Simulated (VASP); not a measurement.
# Mg2ZnO3: single point with LDA+U

Mg2ZnO3:

```
Mg Zn O
1.0
     3.03300    0.00000    0.00000
    -1.51650    2.62665    0.00000
     0.00000    0.00000    7.40332
Mg Zn O
2 1 3
Cartesian
  0.0000 1.7511 4.9291
  1.5165 0.8755 2.4742
  0.0000 0.0000 0.0000
  0.0000 1.7511 1.2780
  1.5165 0.8755 6.1254
  0.0000 0.0000 3.7017
```

```
Program                : VASP 6.6.1
Task                   : single point
Functional             : LDA
Potentials or basis    : VASP PAW LDA potentials, release 64 (Mg_sv, Zn, O)
Cutoff                 : 600 eV
k mesh                 : 12 × 12 × 4
Occupations            : gaussian, width 0.01 eV
Spin                   : no spin polarisation
Hubbard terms          : Zn d U = 8.0 eV
Dipole correction      : no
Further INCAR settings : ALGO = Normal; EDIFF = 1e-06; NBANDS = 34
```

| Item | Value |
| --- | --- |
| Pressure | -17.1 GPa |
| Largest force | 0.909 eV/Å |
| Band gap on the k mesh | 3.23 eV (least direct gap 3.36 eV) |

Forces on the atoms (eV/Å):
```
Mg   0.000  0.000  0.064
Mg   0.000  0.000 -0.064
Zn   0.000  0.000  0.000
O    0.000  0.000 -0.909
O    0.000  0.000  0.909
O    0.000  0.000  0.000
```

Stress tensor (GPa, compression positive):
```
-17.03   0.00   0.00
  0.00 -17.03   0.00
  0.00   0.00 -17.28
```

Levels at points of the mesh, in eV from the valence-band top:
| k point | band 23 | band 24 | band 25 | band 26 | band 27 | band 28 |
| --- | --- | --- | --- | --- | --- | --- |
| (0.00, 0.00, 0.00) | -0.14 | -0.13 | -0.13 | 3.23 | 6.63 | 6.80 |
| (0.50, 0.00, 0.00) | -1.01 | -0.86 | -0.51 | 6.72 | 7.74 | 8.70 |
| (0.00, 0.00, 0.50) | -0.41 | 0.00 | 0.00 | 4.33 | 5.47 | 7.09 |
| (0.50, 0.00, 0.50) | -1.10 | -0.38 | -0.34 | 6.95 | 6.97 | 9.17 |

Eigenvalues of the final occupation matrices:
```csv
site,spin,trace,eigenvalues
site 3 d,1,5.04,0.99 0.99 0.99 1.03 1.03
site 3 d,2,5.04,0.99 0.99 0.99 1.03 1.03
```

It took 61 s on 1 thread of Intel(R) Xeon(R) 6975P-C (Granite Rapids), on a shared host, peak memory 0.26 GiB.

Caveat: the cutoff is under 1.25 times the usual one of these potentials, so pressure, stress and relaxed cells hold a basis-set (Pulay) error; the cell stands under tension. A k mesh can miss the band edges.

Follow-up:

A setting needs another look in the VASP run above. ENCUT = 600 eV leaves little margin over the default cutoff (ENMAX) of the Mg_sv potential. An incomplete basis shows most in the stress, where it acts as a false pressure (Pulay stress), and so also in a relaxed cell. The usual choice for stresses is about 1.3 times the largest ENMAX.

So the calculation was run again with this line in the INCAR, and nothing else changed:

```
ENCUT = 650
```

|  | first run | second run |
| --- | --- | --- |
| pressure (GPa) | -17.12 | -17.35 |
| gap on the k mesh (eV) | 3.23 | 3.23 |
| largest force on an atom (eV/Å) | 0.909 | 0.906 |

With the change the pressure falls by 0.23 GPa. As far as this setting goes, the second run's values are the better ones. The other settings and the input cell are as before, and weren't tested.

Both runs used VASP 6.6.1, the later one in a build with local bug fixes that don't change this comparison. The second took 100 s on one core of an Intel Xeon 6975P-C, on a shared host.

The calculation was launched with:

```sh
cat potpaw_LDA.64/Mg_sv/POTCAR potpaw_LDA.64/Zn/POTCAR potpaw_LDA.64/O/POTCAR > POTCAR
mpirun -np 1 vasp_std > vasp.out
```
